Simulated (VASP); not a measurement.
# W3N4 (Pm-3m) in VASP: settings compared

W3N4 is run at these levels: PBE, r2SCAN; tasks: single point, relaxation of cell and atoms.

Everything below comes from runs of VASP 6.6.1. Logs are shortened: lines on timing, memory, paths and dates and some standing lists are left out, and cuts for length are marked.

### Step 1. The cell of the first run

Symmetry: Pm-3m, No. 221, cubic system. Conventional cell: a = 7.789 Å, b = 7.789 Å, c = 7.789 Å, α = 90.00°, β = 90.00°, γ = 90.00°. Within 5.1 Å of W (site symmetry 4/mmm) lie 6 N at 3.89 Å. Within 5.1 Å of N (site symmetry m-3m) lie 6 W at 3.89 Å. Within 5.1 Å of N (site symmetry 4/mmm) lie 4 W at 3.89 Å.

### Step 2. Single point, PBE

Input file INCAR:

```
ALGO = Normal
EDIFF = 1E-6
ENCUT = 520
GGA = PE
ISIF = 2
ISMEAR = 0
LASPH = True
LCHARG = False
LREAL = False
LWAVE = False
NBANDS = 40
NELM = 100
PREC = Accurate
SIGMA = 0.1
```

Input file KPOINTS:

```
k-points
0
Gamma
  4 4 4
```

Input file POSCAR:

```
W3N4
1.0
    7.7894541902      0.0000000000      0.0000000000
    0.0000000000      7.7894541902      0.0000000000
    0.0000000000      0.0000000000      7.7894541902
W N
3 4
Direct
    0.5000000000      0.5000000000      0.0000000000
    0.0000000000      0.5000000000      0.5000000000
    0.5000000000      0.0000000000      0.5000000000
    0.5000000000      0.5000000000      0.5000000000
    0.5000000000      0.0000000000      0.0000000000
    0.0000000000      0.5000000000      0.0000000000
    0.0000000000      0.0000000000      0.5000000000
```

Potentials or basis: VASP PAW PBE potentials, release 64 (W_sv, N).

Launch:

```console
> cat potpaw_PBE.64/W_sv/POTCAR potpaw_PBE.64/N/POTCAR > POTCAR
> mpirun -np 1 vasp_std > vasp.out
```

OUTCAR:

```text
EDIFF = 1E-6
   ENCUT = 520
   GGA = PE
   ISIF = 2
   ISMEAR = 0
   LASPH = True
   LREAL = False
   NELM = 100
   PREC = Accurate

 ion  position               nearest neighbor table
   1  0.500  0.500  0.000-
   2  0.000  0.500  0.500-
   3  0.500  0.000  0.500-
   4  0.500  0.500  0.500-
   5  0.500  0.000  0.000-
   6  0.000  0.500  0.000-
   7  0.000  0.000  0.500-

  LATTYP: Found a simple cubic cell.
 ALAT       =     7.7894541902

  Lattice vectors:

 A1 = (   7.7894541902,   0.0000000000,   0.0000000000)
 A2 = (   0.0000000000,   7.7894541902,   0.0000000000)
 A3 = (   0.0000000000,   0.0000000000,   7.7894541902)

Analysis of symmetry for initial positions (statically):
=====================================================================
 Subroutine PRICEL returns:
 Original cell was already a primitive cell.

 Routine SETGRP: Setting up the symmetry group for a
 simple cubic supercell.

 Subroutine GETGRP returns: Found 48 space group operations
 (whereof 48 operations were pure point group operations)
 out of a pool of 48 trial point group operations.

The static configuration has the point symmetry O_h .

Analysis of symmetry for dynamics (positions and initial velocities):
=====================================================================
 Subroutine PRICEL returns:
 Original cell was already a primitive cell.

 Routine SETGRP: Setting up the symmetry group for a
 simple cubic supercell.

 Subroutine GETGRP returns: Found 48 space group operations
 (whereof 48 operations were pure point group operations)
 out of a pool of 48 trial point group operations.

The dynamic configuration has the point symmetry O_h .

 Subroutine INISYM returns: Found 48 space group operations
 (whereof 48 operations are pure point group operations),
 and found     1 'primitive' translations

----------------------------------------------------------------------------------------

                                     Primitive cell

  volume of cell :     472.6298

  direct lattice vectors                    reciprocal lattice vectors
     7.789454190  0.000000000  0.000000000     0.128378700  0.000000000  0.000000000
     0.000000000  7.789454190  0.000000000     0.000000000  0.128378700  0.000000000
     0.000000000  0.000000000  7.789454190     0.000000000  0.000000000  0.128378700

  length of vectors
     7.789454190  7.789454190  7.789454190     0.128378700  0.128378700  0.128378700

  position of ions in fractional coordinates (direct lattice)
     0.500000000  0.500000000  0.000000000
     0.000000000  0.500000000  0.500000000
     0.500000000  0.000000000  0.500000000
     0.500000000  0.500000000  0.500000000
     0.500000000  0.000000000  0.000000000
     0.000000000  0.500000000  0.000000000
     0.000000000  0.000000000  0.500000000

  ion indices of the primitive-cell ions
   primitive index   ion index
                 1           1
                 2           2
                 3           3
                 4           4
                 5           5
                 6           6
                 7           7

----------------------------------------------------------------------------------------

 KPOINTS: k-points

Automatic generation of k-mesh.
 Grid dimensions read from file:
 generate k-points for:    4    4    4

 Generating k-lattice:

  Cartesian coordinates                     Fractional coordinates (reciprocal lattice)
     0.032094675  0.000000000  0.000000000     0.250000000  0.000000000  0.000000000
     0.000000000  0.032094675  0.000000000     0.000000000  0.250000000  0.000000000
     0.000000000  0.000000000  0.032094675     0.000000000  0.000000000  0.250000000

  Length of vectors
     0.032094675  0.032094675  0.032094675

  Shift w.r.t. Gamma in fractional coordinates (k-lattice)
     0.000000000  0.000000000  0.000000000

 Subroutine IBZKPT returns following result:
 ===========================================

 Found     10 irreducible k-points:

 Following reciprocal coordinates:
            Coordinates               Weight
  0.000000  0.000000  0.000000      1.000000
  0.250000  0.000000  0.000000      6.000000
  0.500000  0.000000  0.000000      3.000000
  0.250000  0.250000  0.000000     12.000000
  0.500000  0.250000  0.000000     12.000000
  0.500000  0.500000  0.000000      3.000000
  0.250000  0.250000  0.250000      8.000000
  0.500000  0.250000  0.250000     12.000000
  0.500000  0.500000  0.250000      6.000000
  0.500000  0.500000  0.500000      1.000000
   k-points           NKPTS =     10   k-points in BZ     NKDIM =     10   number of bands    NBANDS=     40
   number of dos      NEDOS =    301   number of ions     NIONS =      7
   total plane-waves  NPLWV = 216000
   dimension x,y,z NGX =    60 NGY =   60 NGZ =   60
   dimension x,y,z NGXF=   120 NGYF=  120 NGZF=  120
   ions per type =               3   4
   NGX,Y,Z   is equivalent  to a cutoff of  12.81, 12.81, 12.81 a.u.
   NGXF,Y,Z  is equivalent  to a cutoff of  25.61, 25.61, 25.61 a.u.
 SYSTEM =  unknown system
   PREC   = accura    normal or accurate (medium, high low for compatibility)
   ISTART =      0    job   : 0-new  1-cont  2-samecut
   ICHARG =      2    charge: 1-file 2-atom 10-const
   ISPIN  =      1    spin polarized calculation?
   LNONCOLLINEAR =      F non collinear calculations
   LSORBIT =      F    spin-orbit coupling
   LASPH  =      T    aspherical Exc in radial PAW
   ENCUT  =  520.0 eV  38.22 Ry    6.18 a.u.  14.48 14.48 14.48*2*pi/ulx,y,z
   NELM   =    100;   NELMIN=  2; NELMDL= -5     # of ELM steps
   EDIFF  = 0.1E-05   stopping-criterion for ELM
   LREAL  =      F    real-space projection
   EDIFFG = 0.1E-04   stopping-criterion for IOM
   NSW    =      0    number of steps for IOM
   IBRION =     -1    ionic relax: 0-MD 1-quasi-New 2-CG
   NFREE  =      0    steps in history (QN), initial steepest desc. (CG)
   ISIF   =      2    stress and relaxation
   ISYM   =      2    0-nonsym 1-usesym 2-fastsym
   POTIM  = 0.5000    time-step for ionic-motion
   TEBEG  =    0.0;   TEEND  =   0.0 temperature during run
   PSTRESS=    0.0 pullay stress
   NELECT =      62.0000    total number of electrons
   NUPDOWN=      -1.0000    fix difference up-down
   EMIN   =  10.00;   EMAX   =-10.00  energy-range for DOS
   EFERMI =   0.00;   METHOD = LEGACY
   ISMEAR =     0;   SIGMA  =   0.10  broadening in eV -4-tet -1-fermi 0-gaus
   EFERMI_NEDOS =   21; number of points for ismear=-14 and -15
   IALGO  =     38    algorithm
   IMIX   =      4    mixing-type and parameters
     AMIX     =   0.40;   BMIX     =  1.00
     AMIX_MAG =   1.60;   BMIX_MAG =  1.00
  volume/ion in A,a.u.               =      67.52       455.64
  Fermi-wavevector in a.u.,A,eV,Ry     =   0.831824  1.571920  9.414306  0.691932
  Thomas-Fermi vector in A             =   1.944777
   LORBIT       =      0    0 simple, 1 ext, 2 COOP (PROOUT), +10 PAW based schemes
   GGA     = PE    functional components
   LHFCALC =     F    Hartree Fock is set to
   AEXX    =    0.0000 exact exchange contribution
   IVDW    =     0    specifies the selected vdW correction
   LEPSILON=     F    determine dielectric tensor
   LRPA    =     F    only Hartree local field effects (RPA)
 non-spin polarized calculation
 Gauss-broadening in eV      SIGMA  =   0.10
  energy-cutoff  :      520.00
  volume of cell :      472.63
 maximum number of plane-waves:     12797
 NGX is ok and might be reduce to    60
   NGX = 29   NGY = 29   NGZ = 29

 number of electron      62.0000006 magnetization

 Free energy of the ion-electron system (eV)
  ---------------------------------------------------
  ext. energy  EPLUGINS =         0.00000000
  ---------------------------------------------------
  free energy    TOTEN  =       -14.66491959 eV

  energy without entropy =      -14.24647633  energy(sigma->0) =      -14.45569796

 E-fermi :  -3.2512     XC(G=0):  -5.2069

 val. band max:       -3.2615700519   @ k =   0.5000   0.2500   0.0000
 cond. band min:      -3.2506275031   @ k =   0.5000   0.0000   0.0000
 fundamental gap:      0.0109425488
 Fermi energy:        -3.2512303087

 k-point     1 :       0.0000    0.0000    0.0000
  band No.  band energies     occupation
      1     -78.2415      2.00000
      2     -78.2415      2.00000
      3     -78.2414      2.00000
      4     -42.3362      2.00000
      5     -42.3362      2.00000
      6     -42.3362      2.00000
[... 32 lines left out ...]
     39      -3.2156      0.61461
     40      -3.2156      0.61456

 k-point     2 :       0.2500    0.0000    0.0000
  band No.  band energies     occupation
      1     -78.2414      2.00000
      2     -78.2414      2.00000
      3     -78.2414      2.00000
      4     -42.3362      2.00000
      5     -42.3362      2.00000
      6     -42.3362      2.00000
[... 32 lines left out ...]
     39      -3.1433      0.12702
     40      -3.1418      0.12171

 k-point     3 :       0.5000    0.0000    0.0000
  band No.  band energies     occupation
      1     -78.2414      2.00000
      2     -78.2414      2.00000
      3     -78.2414      2.00000
      4     -42.3362      2.00000
      5     -42.3362      2.00000
      6     -42.3362      2.00000
[... 32 lines left out ...]
     39      -3.1598      0.19576
     40      -3.1593      0.19366

 k-point     4 :       0.2500    0.2500    0.0000
  band No.  band energies     occupation
      1     -78.2415      2.00000
      2     -78.2414      2.00000
      3     -78.2414      2.00000
      4     -42.3362      2.00000
      5     -42.3362      2.00000
      6     -42.3362      2.00000
[... 32 lines left out ...]
     39      -3.1145      0.05323
     40      -3.1070      0.04142

 k-point     5 :       0.5000    0.2500    0.0000
  band No.  band energies     occupation
      1     -78.2414      2.00000
      2     -78.2414      2.00000
      3     -78.2414      2.00000
      4     -42.3362      2.00000
      5     -42.3362      2.00000
      6     -42.3362      2.00000
[... 32 lines left out ...]
     39      -3.0852      0.01884
     40      -3.0792      0.01500

 k-point     6 :       0.5000    0.5000    0.0000
  band No.  band energies     occupation
      1     -78.2414      2.00000
      2     -78.2414      2.00000
      3     -78.2414      2.00000
      4     -42.3362      2.00000
      5     -42.3362      2.00000
      6     -42.3362      2.00000
[... 32 lines left out ...]
     39      -3.0640      0.00810
     40      -3.0589      0.00654

 k-point     7 :       0.2500    0.2500    0.2500
  band No.  band energies     occupation
      1     -78.2414      2.00000
      2     -78.2414      2.00000
      3     -78.2414      2.00000
      4     -42.3362      2.00000
      5     -42.3362      2.00000
      6     -42.3362      2.00000
[... 32 lines left out ...]
     39      -2.9232      0.00000
     40      -2.8962      0.00000

 k-point     8 :       0.5000    0.2500    0.2500
  band No.  band energies     occupation
      1     -78.2414      2.00000
      2     -78.2414      2.00000
      3     -78.2414      2.00000
      4     -42.3362      2.00000
      5     -42.3362      2.00000
      6     -42.3362      2.00000
[... 32 lines left out ...]
     39      -2.9084      0.00000
     40      -2.8914      0.00000

 k-point     9 :       0.5000    0.5000    0.2500
  band No.  band energies     occupation
      1     -78.2414      2.00000
      2     -78.2414      2.00000
      3     -78.2414      2.00000
      4     -42.3362      2.00000
      5     -42.3362      2.00000
      6     -42.3362      2.00000
[... 32 lines left out ...]
     39      -2.8829      0.00000
     40      -2.8829      0.00000

 k-point    10 :       0.5000    0.5000    0.5000
  band No.  band energies     occupation
      1     -78.2415      2.00000
      2     -78.2415      2.00000
      3     -78.2415      2.00000
      4     -42.3363      2.00000
      5     -42.3362      2.00000
      6     -42.3362      2.00000
[... 32 lines left out ...]
     39      -2.6939      0.00000
     40      -2.6919      0.00000

------------------------ aborting loop because EDIFF is reached ----------------------------------------

  FORCE on cell =-STRESS in cart. coord.  units (eV):
  Direction    XX          YY          ZZ          XY          YZ          ZX
  --------------------------------------------------------------------------------------
  -------------------------------------------------------------------------------------
  Total      -16.7522170    -16.7522170    -16.7522170     -0.0000000     -0.0000000     -0.0000000
  in kB      -56.7886820    -56.7886820    -56.7886820     -0.0000000     -0.0000000     -0.0000000
  external PRESSURE =     -56.7886820 kB  Pullay stress =       0.0000000 kB

 VOLUME and BASIS-vectors are now :
 -----------------------------------------------------------------------------
  energy-cutoff  :      520.00
  volume of cell :      472.63
      direct lattice vectors                 reciprocal lattice vectors
     7.789454190  0.000000000  0.000000000     0.128378700  0.000000000  0.000000000
     0.000000000  7.789454190  0.000000000     0.000000000  0.128378700  0.000000000
     0.000000000  0.000000000  7.789454190     0.000000000  0.000000000  0.128378700

 POSITION                                       TOTAL-FORCE (eV/Angst)
 -----------------------------------------------------------------------------------
      3.89473      3.89473      0.00000         0.000000      0.000000      0.000000
      0.00000      3.89473      3.89473         0.000000      0.000000      0.000000
      3.89473      0.00000      3.89473         0.000000      0.000000      0.000000
      3.89473      3.89473      3.89473         0.000000      0.000000      0.000000
      3.89473      0.00000      0.00000         0.000000      0.000000      0.000000
      0.00000      3.89473      0.00000         0.000000      0.000000      0.000000
      0.00000      0.00000      3.89473         0.000000      0.000000      0.000000
 -----------------------------------------------------------------------------------
    total drift:                                0.000000      0.000000     -0.000000

  FREE ENERGIE OF THE ION-ELECTRON SYSTEM (eV)
  ---------------------------------------------------
  free  energy   TOTEN  =       -14.6649195854 eV

  energy  without entropy=      -14.2464763264  energy(sigma->0) =      -14.45569796
```

It took 34 min on 1 thread of Intel Xeon 8259CL, shared host; peak memory 0.59 GiB.

Results:

```yaml
Free_energy: -14.6649 eV
Pressure: -5.7 GPa
Band_gap_on_the_k_mesh: zero (bands 31 and 32 overlap by 0.08 eV)
```

Levels at points of the mesh, in eV from the Fermi level:
```
           k point  band 27  band 28  band 29  band 30  band 31  band 32  band 33  band 34  band 35  band 36
(0.00, 0.00, 0.00)    -0.13    -0.13    -0.10    -0.10    -0.10    -0.02     0.01     0.01     0.01     0.03
(0.50, 0.00, 0.00)    -0.16    -0.11    -0.11    -0.10    -0.02    -0.02     0.00     0.03     0.03     0.05
(0.50, 0.50, 0.00)    -0.19    -0.07    -0.05    -0.05     0.03     0.03     0.05     0.06     0.06     0.10
(0.50, 0.50, 0.50)    -0.08    -0.08     0.06     0.06     0.06     0.06     0.06     0.06     0.17     0.17
```

Caveat: the highest band isn't always empty, so the run may have too few bands; the cell stands under tension; spin-orbit coupling is left out, which moves the levels of the heavy elements.

### Step 3. Relaxation of cell and atoms, r2SCAN

This run uses another cell than the first one, of 10.01 Å³/atom.

POSCAR: that of step 2 with these lines changed.

```diff
@@ -2,5 +2,5 @@
 1.0
-    7.7894541902      0.0000000000      0.0000000000
-    0.0000000000      7.7894541902      0.0000000000
-    0.0000000000      0.0000000000      7.7894541902
+    4.1220000000      0.0000000000      0.0000000000
+    0.0000000000      4.1220000000      0.0000000000
+    0.0000000000      0.0000000000      4.1220000000
 W N
```

Input file INCAR.step1:

```
PREC = Accurate ; ENCUT = 600
ISMEAR = 0 ; SIGMA = 0.1
LREAL = False ; LASPH = True
NELM = 80 ; GGA = PE
ALGO = Normal ; EDIFF = 1E-4
LWAVE = True ; LCHARG = False
```

Input file INCAR.step2:

```
PREC = Accurate ; ENCUT = 600
EDIFF = 1E-7 ; ISMEAR = 0
SIGMA = 0.1 ; LREAL = False
LASPH = True ; NELM = 80
ALGO = Normal ; ISIF = 3
LWAVE = False ; LCHARG = False
METAGGA = R2SCAN ; LMIXTAU = True
IBRION = 2 ; NSW = 80
EDIFFG = -0.01 ; ISTART = 1
```

Input file KPOINTS:

```
Automatic mesh
0
Gamma
  10 10 10
```

Potentials or basis: VASP PAW PBE potentials, release 64 (W_sv, N).

Launch:

```console
> cat potpaw_PBE.64/W_sv/POTCAR potpaw_PBE.64/N/POTCAR > POTCAR
> cp INCAR.step1 INCAR
> mpirun -np 1 vasp_std > vasp.out
> cp INCAR.step2 INCAR
> mpirun -np 1 vasp_std > vasp.out
```

Wall time 59 min (1 thread of Oxide Virtual Turin-like, shared host); peak memory 0.3 GiB.

Results (log left out):

* Free energy: -191.4300 eV
* Relaxed volume: 10.62 Å³/atom
* Relaxed cell: a = 4.204 Å, b = 4.204 Å, c = 4.204 Å, α = 90.00°, β = 90.00°, γ = 90.00°
* Space group after relaxing (to 0.1 Å): Pm-3m (No. 221)
* Energy gained by relaxing: 44.6 meV/atom
* Ionic steps: 4
* Pressure after relaxing: -0.1 GPa
* Band gap on the k mesh: zero (bands 31 and 32 overlap by 2.41 eV)

Step by step:
| step | energy change (eV) | largest force (eV/Å) | pressure (GPa) | volume (Å³) |
| --- | --- | --- | --- | --- |
| 1 | 0.0000 | 0.0000 | 24.83 | 70.04 |
| 2 | 1.5557 | 0.0000 | -40.88 | 86.96 |
| 3 | -0.3110 | 0.0000 | -1.36 | 74.56 |
| 4 | -0.3121 | 0.0000 | -0.11 | 74.31 |

Final structure:
```yaml
crystal:
  lattice:
    - [4.20417, 0.00000, 0.00000]
    - [0.00000, 4.20417, 0.00000]
    - [0.00000, 0.00000, 4.20417]
  atoms:
    - { symbol: W, position: [0.50000, 0.50000, 0.00000] }
    - { symbol: W, position: [0.00000, 0.50000, 0.50000] }
    - { symbol: W, position: [0.50000, 0.00000, 0.50000] }
    - { symbol: N, position: [0.50000, 0.50000, 0.50000] }
    - { symbol: N, position: [0.50000, 0.00000, 0.00000] }
    - { symbol: N, position: [0.00000, 0.50000, 0.00000] }
    - { symbol: N, position: [0.00000, 0.00000, 0.50000] }
```

Levels at points of the mesh, in eV from the Fermi level:
| k point | band 29 | band 30 | band 31 | band 32 | band 33 | band 34 |
| --- | --- | --- | --- | --- | --- | --- |
| (0.00, 0.00, 0.00) | -2.23 | -2.23 | -2.23 | -0.81 | -0.81 | -0.81 |
| (0.50, 0.00, 0.00) | -3.47 | -1.58 | -0.01 | -0.01 | 0.05 | 0.23 |
| (0.50, 0.50, 0.00) | -0.57 | 0.34 | 0.39 | 0.55 | 0.55 | 1.26 |
| (0.50, 0.50, 0.50) | 1.10 | 1.10 | 1.10 | 1.70 | 1.70 | 1.70 |

Caveat: the PAW data sets were made with another functional, which shifts forces and pressure a little; spin-orbit coupling is left out, which moves the levels of the heavy elements. Zero-point motion and thermal expansion aren't in these numbers.

The gap in the log of VASP goes by the Fermi energy; the results here count the filled bands.

Checking the settings:

There is a warning in the output of one of the VASP runs behind these results (W3N4, PBE, 4×4×4 mesh):

```
Your highest band is occupied at some k-points! Unless you are
performing a calculation for an insulator or semiconductor, without
unoccupied bands, you have included TOO FEW BANDS!! Please increase
the parameter NBANDS in file INCAR to ensure that the highest band
is unoccupied at all k-points. It is always recommended to include
a few unoccupied bands to accelerate the convergence of
molecular-dynamics runs (even for insulators or semiconductors),
since the presence of unoccupied bands improves wavefunction
prediction and helps to suppress 'band-crossings'.
```

With 40 bands the highest one wasn't always empty. A run without an empty band can't tell whether further states should be occupied, and if they should, its results are off.

The run was repeated with this line in the INCAR, and nothing else changed:

```
NBANDS = 56
```

The warning no longer appears.

|  | first run | second run |
| --- | --- | --- |
| energy per atom, σ → 0 (eV) | -2.0651 | -2.0649 |
| pressure (GPa) | -5.68 | -5.68 |

Here the values hardly move, which could only be known by checking.

Both runs used VASP 6.6.1, the later one in a build with local bug fixes. The second took 6.5 min on one core of an Intel Xeon 6975P-C, on a shared host.
